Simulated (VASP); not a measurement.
# MnB: structure and properties in VASP, part 4 of 6

Aim: relax MnB, then compute properties on the relaxed cell. Left out of this account: 1 further run (core levels: core levels are not valid at this level). The start is a cell from a database of measured crystal structures.

VASP 6.6.1; r2SCAN, spin-polarised from a ferromagnetic start; plane waves and PAW (Mn_pv, B).

Still holding for the runs below: The magnetic state follows from one typed start and may not be the lowest.

So far, moment of the cell, from the last line of the log (μB): step 2 (full relaxation (r2SCAN)) 8.36; step 3 (second relaxation) 8.36.

## Step 6: Total and projected DOS (r2SCAN)

A density of states needs more k-points than a total energy; ISMEAR = -5 takes tetrahedra, and LORBIT projects the states on the PAW spheres. The mesh is finer than in the run before.

File INCAR:

```
SYSTEM = MnB
PREC = Accurate
ENCUT = 420
EDIFF = 1E-06
NELM = 100
ISMEAR = -5
SIGMA = 0.05
LREAL = .FALSE.
ALGO = Normal
METAGGA = R2SCAN
LASPH = .TRUE.
NBANDS = 61
ISPIN = 2
MAGMOM = 2.275 2.275 2.275 2.275 -0.147 -0.147 -0.147 -0.147
LMAXMIX = 4
LORBIT = 11
LWAVE = .FALSE.
LCHARG = .FALSE.
KPAR = 4
NEDOS = 2001
```

File POSCAR:

```
MnB
1.0
    5.4854944803      0.0000000000      0.0000000000
    0.0000000000      2.9552940464      0.0000000000
    0.0000000000      0.0000000000      4.1014735145
Mn B
4 4
Direct
    0.1750588783      0.2500000000      0.1222816721
    0.3249411217      0.7500000000      0.6222816721
    0.6750588783      0.2500000000      0.3777183279
    0.8249411217      0.7500000000      0.8777183279
    0.0339679626      0.2500000000      0.6163644361
    0.4660320374      0.7500000000      0.1163644361
    0.5339679626      0.2500000000      0.8836355639
    0.9660320374      0.7500000000      0.3836355639
```

File KPOINTS:

```
Automatic mesh
0
Gamma
5 10 7
0 0 0
```

PAW data sets: Mn_pv and B (PBE family, release 64).

Launch:

```
> mpirun -np 4 vasp_std
```

Output:

```text
[... set-up lines as in an earlier step ...]
 entering main loop
       N       E                     dE             d eps       ncg     rms          rms(c)
DAV:   1     0.681737566443E+03    0.68174E+03   -0.27987E+04 17792   0.121E+03
DAV:   2    -0.580076904158E+02   -0.73975E+03   -0.68349E+03 17568   0.390E+02
DAV:   3    -0.115784013163E+03   -0.57776E+02   -0.55294E+02 18989   0.121E+02
DAV:   4    -0.116788401023E+03   -0.10044E+01   -0.99875E+00 19540   0.163E+01
DAV:   5    -0.116798466190E+03   -0.10065E-01   -0.10063E-01 18920   0.161E+00    0.457E+01
DAV:   6    -0.979267491513E+02    0.18872E+02   -0.59972E+01 19252   0.769E+01    0.302E+01
DAV:   7    -0.921388240272E+02    0.57879E+01   -0.18523E+01 19325   0.374E+01    0.113E+01
DAV:   8    -0.923372437630E+02   -0.19842E+00   -0.59502E-01 19061   0.352E+00    0.508E+00
DAV:   9    -0.923141448174E+02    0.23099E-01   -0.88072E-02 21035   0.211E+00    0.149E+00
DAV:  10    -0.923242882704E+02   -0.10143E-01   -0.39146E-02 18712   0.103E+00    0.659E-01
DAV:  11    -0.923238463271E+02    0.44194E-03   -0.22602E-03 19741   0.300E-01    0.194E-01
DAV:  12    -0.923238918025E+02   -0.45475E-04   -0.40022E-04 19222   0.110E-01    0.906E-02
DAV:  13    -0.923238709836E+02    0.20819E-04   -0.83239E-05 18866   0.471E-02    0.288E-02
DAV:  14    -0.923239050723E+02   -0.34089E-04   -0.15618E-05 18252   0.199E-02    0.116E-02
DAV:  15    -0.923239219984E+02   -0.16926E-04   -0.25633E-06 17418   0.871E-03    0.365E-03
DAV:  16    -0.923239211515E+02    0.84688E-06   -0.40188E-07 10030   0.336E-03
   1 F= -.92323921E+02 E0= -.92323921E+02  d E =0.000000E+00  mag=     8.2673
 -----------------------------------------------------------------------------
|                                                                             |
|           W    W    AA    RRRRR   N    N  II  N    N   GGGG   !!!           |
|           W    W   A  A   R    R  NN   N  II  NN   N  G    G  !!!           |
|           W    W  A    A  R    R  N N  N  II  N N  N  G       !!!           |
|           W WW W  AAAAAA  RRRRR   N  N N  II  N  N N  G  GGG   !            |
|           WW  WW  A    A  R   R   N   NN  II  N   NN  G    G                |
|           W    W  A    A  R    R  N    N  II  N    N   GGGG   !!!           |
|                                                                             |
|     Tetrahedron method does not include variations of the Fermi             |
|     occupations, so forces and stress will be inaccurate. We suggest        |
|     using a different smearing scheme ISMEAR = 1 or 2 for metals in         |
|     relaxations.                                                            |
|                                                                             |
 -----------------------------------------------------------------------------
```

Run time: 7.9 min. Hardware: 4 MPI ranks of AMD EPYC 7R43, shared host; peak memory 1.5 GiB; 30 min of CPU time.

OUTCAR, selected parts (step 6):

```text
   k-points           NKPTS =     72   k-points in BZ     NKDIM =     72   number of bands    NBANDS=     61

   NELECT =      64.0000    total number of electrons

 E-fermi :  10.0075

 spin component 1
 k-point     1 :       0.0000    0.0000    0.0000
  band No.  band energies     occupation
    ...
     33       8.5121      1.00000
     34       8.6707      1.00000
     35       9.1751      1.00000
     36       9.8406      1.00000
     37       9.8680      0.98672
     38      10.0267      0.00000
     39      12.6557      0.00000
     40      13.1736      0.00000
     41      13.4111      0.00000
     42      13.6422      0.00000
    ...

 k-point     2 :       0.2000    0.0000    0.0000
  band No.  band energies     occupation
    ...
     33       8.5599      1.00000
     34       8.7439      1.00000
     35       9.3724      1.00000
     36       9.7545      1.00000
     37       9.8907      0.67053
     38      10.4969      0.00000
     39      12.7386      0.00000
     40      13.1407      0.00000
     41      13.1534      0.00000
     42      13.2712      0.00000
    ...

  Total       -0.3541385     -0.0684879     -0.0919849      0.0000000     -0.0000000      0.0000000
  in kB       -8.5335031     -1.6503193     -2.2165156      0.0000000     -0.0000000      0.0000000
  external PRESSURE =      -4.1334460 kB  Pullay stress =       0.0000000 kB

 POSITION                                       TOTAL-FORCE (eV/Angst)
 -----------------------------------------------------------------------------------
      0.96028      0.73882      0.50154        -0.019205     -0.000000     -0.003155
      1.78246      2.21647      2.55227         0.019205      0.000000     -0.003155
      3.70303      0.73882      1.54920        -0.019205     -0.000000      0.003155
      4.52521      2.21647      3.59994         0.019205      0.000000      0.003155
      0.18633      0.73882      2.52800        -0.006417      0.000000      0.007643
      2.55642      2.21647      0.47727         0.006417      0.000000      0.007643
      2.92908      0.73882      3.62421        -0.006417      0.000000     -0.007643
      5.29916      2.21647      1.57347         0.006417      0.000000     -0.007643
 -----------------------------------------------------------------------------------
    total drift:                               -0.000000     -0.000000     -0.000000

  FREE ENERGIE OF THE ION-ELECTRON SYSTEM (eV)
  ---------------------------------------------------
  free  energy   TOTEN  =       -92.3239211515 eV

  energy  without entropy=      -92.3239211515  energy(sigma->0) =      -92.32392115

 magnetization (x)
# of ion       s       p       d       tot
------------------------------------------
    1        0.004  -0.001   2.251   2.254
    2        0.004  -0.001   2.251   2.254
    3        0.004  -0.001   2.251   2.254
    4        0.004  -0.001   2.251   2.254
    5       -0.030  -0.117   0.000  -0.147
    6       -0.030  -0.117   0.000  -0.147
    7       -0.030  -0.117   0.000  -0.147
    8       -0.030  -0.117   0.000  -0.147
--------------------------------------------------
tot         -0.106  -0.469   9.002   8.428

[... 7 parts as in an earlier step ...]

[... 14 further parts left out ...]
```

With tetrahedra the forces and stress of a metal are not exact derivatives of the energy.

Numbers from this step:

```
SCF cycles                                        : 16
irreducible k-points                              : 72
free energy (TOTEN)                               : -92.3239 eV
pressure                                          : -0.4133 GPa
moment of the cell, from the last line of the log : 8.267 μB
DOS at the Fermi level                            : 1.454 states/eV/cell
```

The density of states has structure finer than the step of the table below, so its rows give means over 1 eV, whole bins alone (the curve runs from -12 to 7.28 eV). Peaks (eV: height): total up -4.3: 6.04, -3.3: 4.86, -1.4: 7.23, -0.6: 4.66; total down -2.8: 3.16, 2.2: 6.25, 3.4: 4.08, 5.6: 4.27; Mn d up -4.3: 3.46, -3.3: 3.46, -1.4: 6.55, -0.6: 4.11; Mn d down -1.7: 2.13, 2.2: 5.80, 3.4: 3.38, 5.6: 2.47; B p up -4.7: 0.550, -4.3: 0.972, 5.9: 0.579, 6.4: 0.555.

States under -12.0 eV and over 7.3 eV are left out. Table of density of states by energy, zero at the Fermi level; means over each step; 7 of 12 lines; values in states/eV/cell:

```
energy (eV)  total up  total down  Mn d up  Mn d down  B p up  B p down  Mn p up
        -11     0.547       0.491   0.0503     0.0331  0.0544    0.0521   0.0369
        -10     0.338       0.310   0.0444     0.0284  0.0472    0.0450   0.0190
         -9     0.434       0.412   0.0757     0.0473  0.0709    0.0716   0.0285
         -8      1.03       0.840    0.205     0.0981   0.168     0.150   0.0550
         -7     0.730       0.806    0.203      0.138   0.109     0.143   0.0413
         -6      1.63        1.08    0.546      0.189   0.341     0.283   0.0988
         -5      2.17        1.31     1.03      0.298   0.446     0.388    0.114
         -4      4.22        1.85     2.57      0.505   0.563     0.575    0.237
         -3      3.34        2.61     2.57       1.07   0.144     0.630    0.121
         -2      2.30        2.22     2.03       1.41  0.0652     0.190   0.0243
         -1      5.43        1.98     4.91       1.52   0.139    0.0971   0.0687
          0      1.17        1.15    0.954      0.925  0.0787    0.0519   0.0415
          1      1.72        2.27     1.22       1.95   0.229    0.0851   0.0794
          2      1.35        4.51    0.792       4.10   0.266     0.108   0.0783
          3     0.653        2.72    0.344       2.36   0.143     0.151   0.0360
          4      1.52        1.85    0.704       1.36   0.328     0.241   0.0901
          5     0.688        1.00    0.269      0.655   0.188     0.155   0.0417
          6      1.27        1.49    0.390      0.863   0.434     0.272   0.0762
```

The finer mesh and the other smearing move the Fermi level by -0.00 eV from the 4×7×5 run, a small shift, which tests the Fermi level alone. Of the states within 0.3 eV of the Fermi level, the largest shares in the PAW spheres are Mn d 80 % and B p 6 %. The rest lies in smaller channels or between the spheres.

## Step 7: Optical spectrum (r2SCAN)

LOPTICS sums transitions from filled to empty bands. NBANDS is raised for it.

INCAR, as its differences from that of step 6:

```diff
@@ -5,3 +5,3 @@
 NELM = 100
-ISMEAR = -5
+ISMEAR = 0
 SIGMA = 0.05
@@ -11,3 +11,3 @@
 LASPH = .TRUE.
-NBANDS = 61
+NBANDS = 96
 ISPIN = 2
@@ -19,2 +19,4 @@
 KPAR = 4
-NEDOS = 2001
+LOPTICS = .TRUE.
+NEDOS = 1500
+CSHIFT = 0.1
```

POSCAR is that of step 6.

KPOINTS is that of step 6.

Launch:

```
> mpirun -np 4 vasp_std
```

Output:

```text
[... set-up lines as in an earlier step ...]
 entering main loop
       N       E                     dE             d eps       ncg     rms          rms(c)
DAV:   1     0.630322604236E+03    0.63032E+03   -0.21607E+04 28040   0.767E+02
DAV:   2    -0.541362364787E+02   -0.68446E+03   -0.62270E+03 27648   0.261E+02
DAV:   3    -0.115909916392E+03   -0.61774E+02   -0.58804E+02 30824   0.861E+01
DAV:   4    -0.116799089138E+03   -0.88917E+00   -0.88595E+00 32440   0.105E+01
DAV:   5    -0.116801741296E+03   -0.26522E-02   -0.26512E-02 32296   0.574E-01    0.458E+01
DAV:   6    -0.983563539908E+02    0.18445E+02   -0.27321E+01 29704   0.490E+01    0.297E+01
DAV:   7    -0.921931987463E+02    0.61632E+01   -0.86034E+00 29144   0.223E+01    0.109E+01
DAV:   8    -0.923266755641E+02   -0.13348E+00   -0.24801E-01 30864   0.185E+00    0.496E+00
DAV:   9    -0.923109887813E+02    0.15687E-01   -0.64202E-02 31752   0.124E+00    0.152E+00
DAV:  10    -0.923219545817E+02   -0.10966E-01   -0.27940E-02 29920   0.636E-01    0.818E-01
DAV:  11    -0.923238927570E+02   -0.19382E-02   -0.22048E-03 30552   0.223E-01    0.144E-01
DAV:  12    -0.923239136190E+02   -0.20862E-04   -0.47787E-04 30784   0.758E-02    0.740E-02
DAV:  13    -0.923239132795E+02    0.33949E-06   -0.29673E-05 30528   0.219E-02    0.243E-02
DAV:  14    -0.923239167475E+02   -0.34680E-05   -0.72667E-06 30056   0.944E-03    0.139E-02
DAV:  15    -0.923239142656E+02    0.24819E-05   -0.12565E-06 27312   0.512E-03    0.318E-03
DAV:  16    -0.923239151437E+02   -0.87809E-06   -0.37186E-07 17016   0.212E-03
   1 F= -.92323915E+02 E0= -.92322696E+02  d E =-.243817E-02  mag=     8.3641
 optical routines
 imaginary and real dielectric function
 direction            1
 direction            2
 direction            3
```

Run time: 13 min. Hardware: 4 MPI ranks; peak memory 3.9 GiB.

OUTCAR, selected parts (step 7):

```text
   k-points           NKPTS =     72   k-points in BZ     NKDIM =     72   number of bands    NBANDS=     96

   NELECT =      64.0000    total number of electrons

 E-fermi :  10.0245

 spin component 1
 k-point     1 :       0.0000    0.0000    0.0000
  band No.  band energies     occupation
    ...
     34       8.6593      1.00000
     35       9.1626      1.00000
     36       9.8289      1.00000
     37       9.8525      1.00000
     38      10.0146      0.61059
     39      12.6529      0.00000
     40      13.1719      0.00000
     41      13.4081      0.00000
     42      13.6365      0.00000
     43      15.4368      0.00000
    ...

 k-point     2 :       0.2000    0.0000    0.0000
  band No.  band energies     occupation
    ...
     33       8.5553      1.00000
     34       8.7357      1.00000
     35       9.3604      1.00000
     36       9.7394      1.00000
     37       9.8780      0.99998
     38      10.4872      0.00000
     39      12.7356      0.00000
     40      13.1385      0.00000
     41      13.1499      0.00000
     42      13.2654      0.00000
    ...

  Total        0.0299041     -0.0156779      0.0939955      0.0000000      0.0000000      0.0000000
  in kB        0.7205849     -0.3777838      2.2649631      0.0000000      0.0000000      0.0000000
  external PRESSURE =       0.8692547 kB  Pullay stress =       0.0000000 kB

 POSITION                                       TOTAL-FORCE (eV/Angst)
 -----------------------------------------------------------------------------------
      0.96028      0.73882      0.50154        -0.020312     -0.000000     -0.000178
      1.78246      2.21647      2.55227         0.020312      0.000000     -0.000178
      3.70303      0.73882      1.54920        -0.020312      0.000000      0.000178
      4.52521      2.21647      3.59994         0.020312      0.000000      0.000178
      0.18633      0.73882      2.52800        -0.010035      0.000000      0.009627
      2.55642      2.21647      0.47727         0.010035      0.000000      0.009627
      2.92908      0.73882      3.62421        -0.010035      0.000000     -0.009627
      5.29916      2.21647      1.57347         0.010035      0.000000     -0.009627
 -----------------------------------------------------------------------------------
    total drift:                               -0.000000     -0.000000     -0.000000

  FREE ENERGIE OF THE ION-ELECTRON SYSTEM (eV)
  ---------------------------------------------------
  free  energy   TOTEN  =       -92.3239151437 eV

  energy  without entropy=      -92.3214769709  energy(sigma->0) =      -92.32269606

 plasma frequency squared (from intraband transitions) (eV^2)
  --------------------------------------------------------------------------------------
       8.353       0.000       0.000
       0.000      11.621       0.000
       0.000       0.000      15.928

 magnetization (x)
# of ion       s       p       d       tot
------------------------------------------
    1        0.004  -0.000   2.273   2.277
    2        0.004  -0.000   2.273   2.277
    3        0.004  -0.000   2.273   2.277
    4        0.004  -0.000   2.273   2.277
    5       -0.030  -0.117   0.000  -0.147
    6       -0.030  -0.117   0.000  -0.147
    7       -0.030  -0.117   0.000  -0.147
    8       -0.030  -0.117   0.000  -0.147
--------------------------------------------------
tot         -0.105  -0.467   9.093   8.520

[... 9 parts as in an earlier step ...]

[... 12 further parts left out ...]
```

These are independent-particle spectra without excitons or local fields, and fine structure depends on the mesh and on CSHIFT. The intraband (Drude) part is not in this spectrum.

Numbers from this step:

- bands: 96
- energy at zero smearing: -92.3227 eV
- Fermi energy: 10.02 eV
- pressure: 0.08693 GPa
- moment of the cell, from the last line of the log: 8.364 μB

The imaginary dielectric function has structure finer than the step of the table below, so its rows give means over 1 eV, whole bins alone (the curve runs from 0 to 25.0 eV). Peaks (eV: height): xx 0.2: 107; yy 0.2: 71.7; zz 0.4: 44.7, 0.8: 48.6.

The imaginary dielectric function by photon energy; means over each step:

```
photon energy (eV)     xx     yy     zz
                 1   33.2   30.8   40.7
                 2   29.9   21.3   24.9
                 3   16.2   13.7   11.4
                 4   10.7   9.84   10.6
                 5   9.00   10.2   11.6
                 6   7.51   8.10   8.87
                 7   6.32   7.28   6.60
                 8   7.33   5.48   5.24
                 9   6.00   4.73   4.82
                10   4.48   4.19   4.29
                11   3.33   3.71   3.27
                12   3.46   5.18   4.56
                13   3.35   5.91   4.48
                14   3.02   4.38   4.25
                15   2.53   2.49   3.11
                16   2.32   2.03   2.22
                17   1.92   1.59   1.63
                18   1.48   1.21   1.40
                19   1.24   1.05   1.14
                20   1.01  0.863  0.899
                21  0.781  0.632  0.654
                22  0.658  0.613  0.596
                23  0.569  0.556  0.512
                24  0.513  0.465  0.439
```

Real dielectric function against photon energy:

```
photon energy (eV)      xx       yy       zz
                 0     209      151     88.0
                 1    27.0     19.9     21.3
                 2    5.92     6.85    -3.24
                 3   -1.76     1.78     1.36
                 4   0.281     3.28     4.52
                 5  -0.487     1.35     1.50
                 6   0.676    0.412   -0.920
                 7   0.241  -0.0742    -1.57
                 8   0.293   -0.648   -0.708
                 9   -1.15    0.235    0.183
                10   -1.51   0.0161   -0.840
                11  -0.829     1.28    0.346
                12  -0.126     1.20    0.702
                13   -1.05   -0.986   -0.375
                14  -0.734    -2.20    -1.37
                15   -1.11    -2.37    -1.90
                16   -1.18    -1.35    -1.73
                17   -1.09    -1.57    -1.29
                18  -0.903    -1.09    -1.08
                19  -0.780   -0.872   -0.885
                20  -0.636   -0.733   -0.833
                21  -0.577   -0.460   -0.567
                22  -0.322   -0.299   -0.331
                23  -0.200   -0.196   -0.252
                24  -0.111  -0.0919  -0.0811
```

[end of part 4 of 6]

[Lines on the potential files, build, host, timing and source positions are cut from VASP's logs without a mark.]

[Logs are printed without paths, hosts, clocks, repeated set-up lines and the standing remarks that a program may print on its own settings, such as how far it seeks lower states.]

[Hosts, paths, dates, database ids (printed as entryN), source tags and the programs' standing remarks are cut or masked in the printed files.]
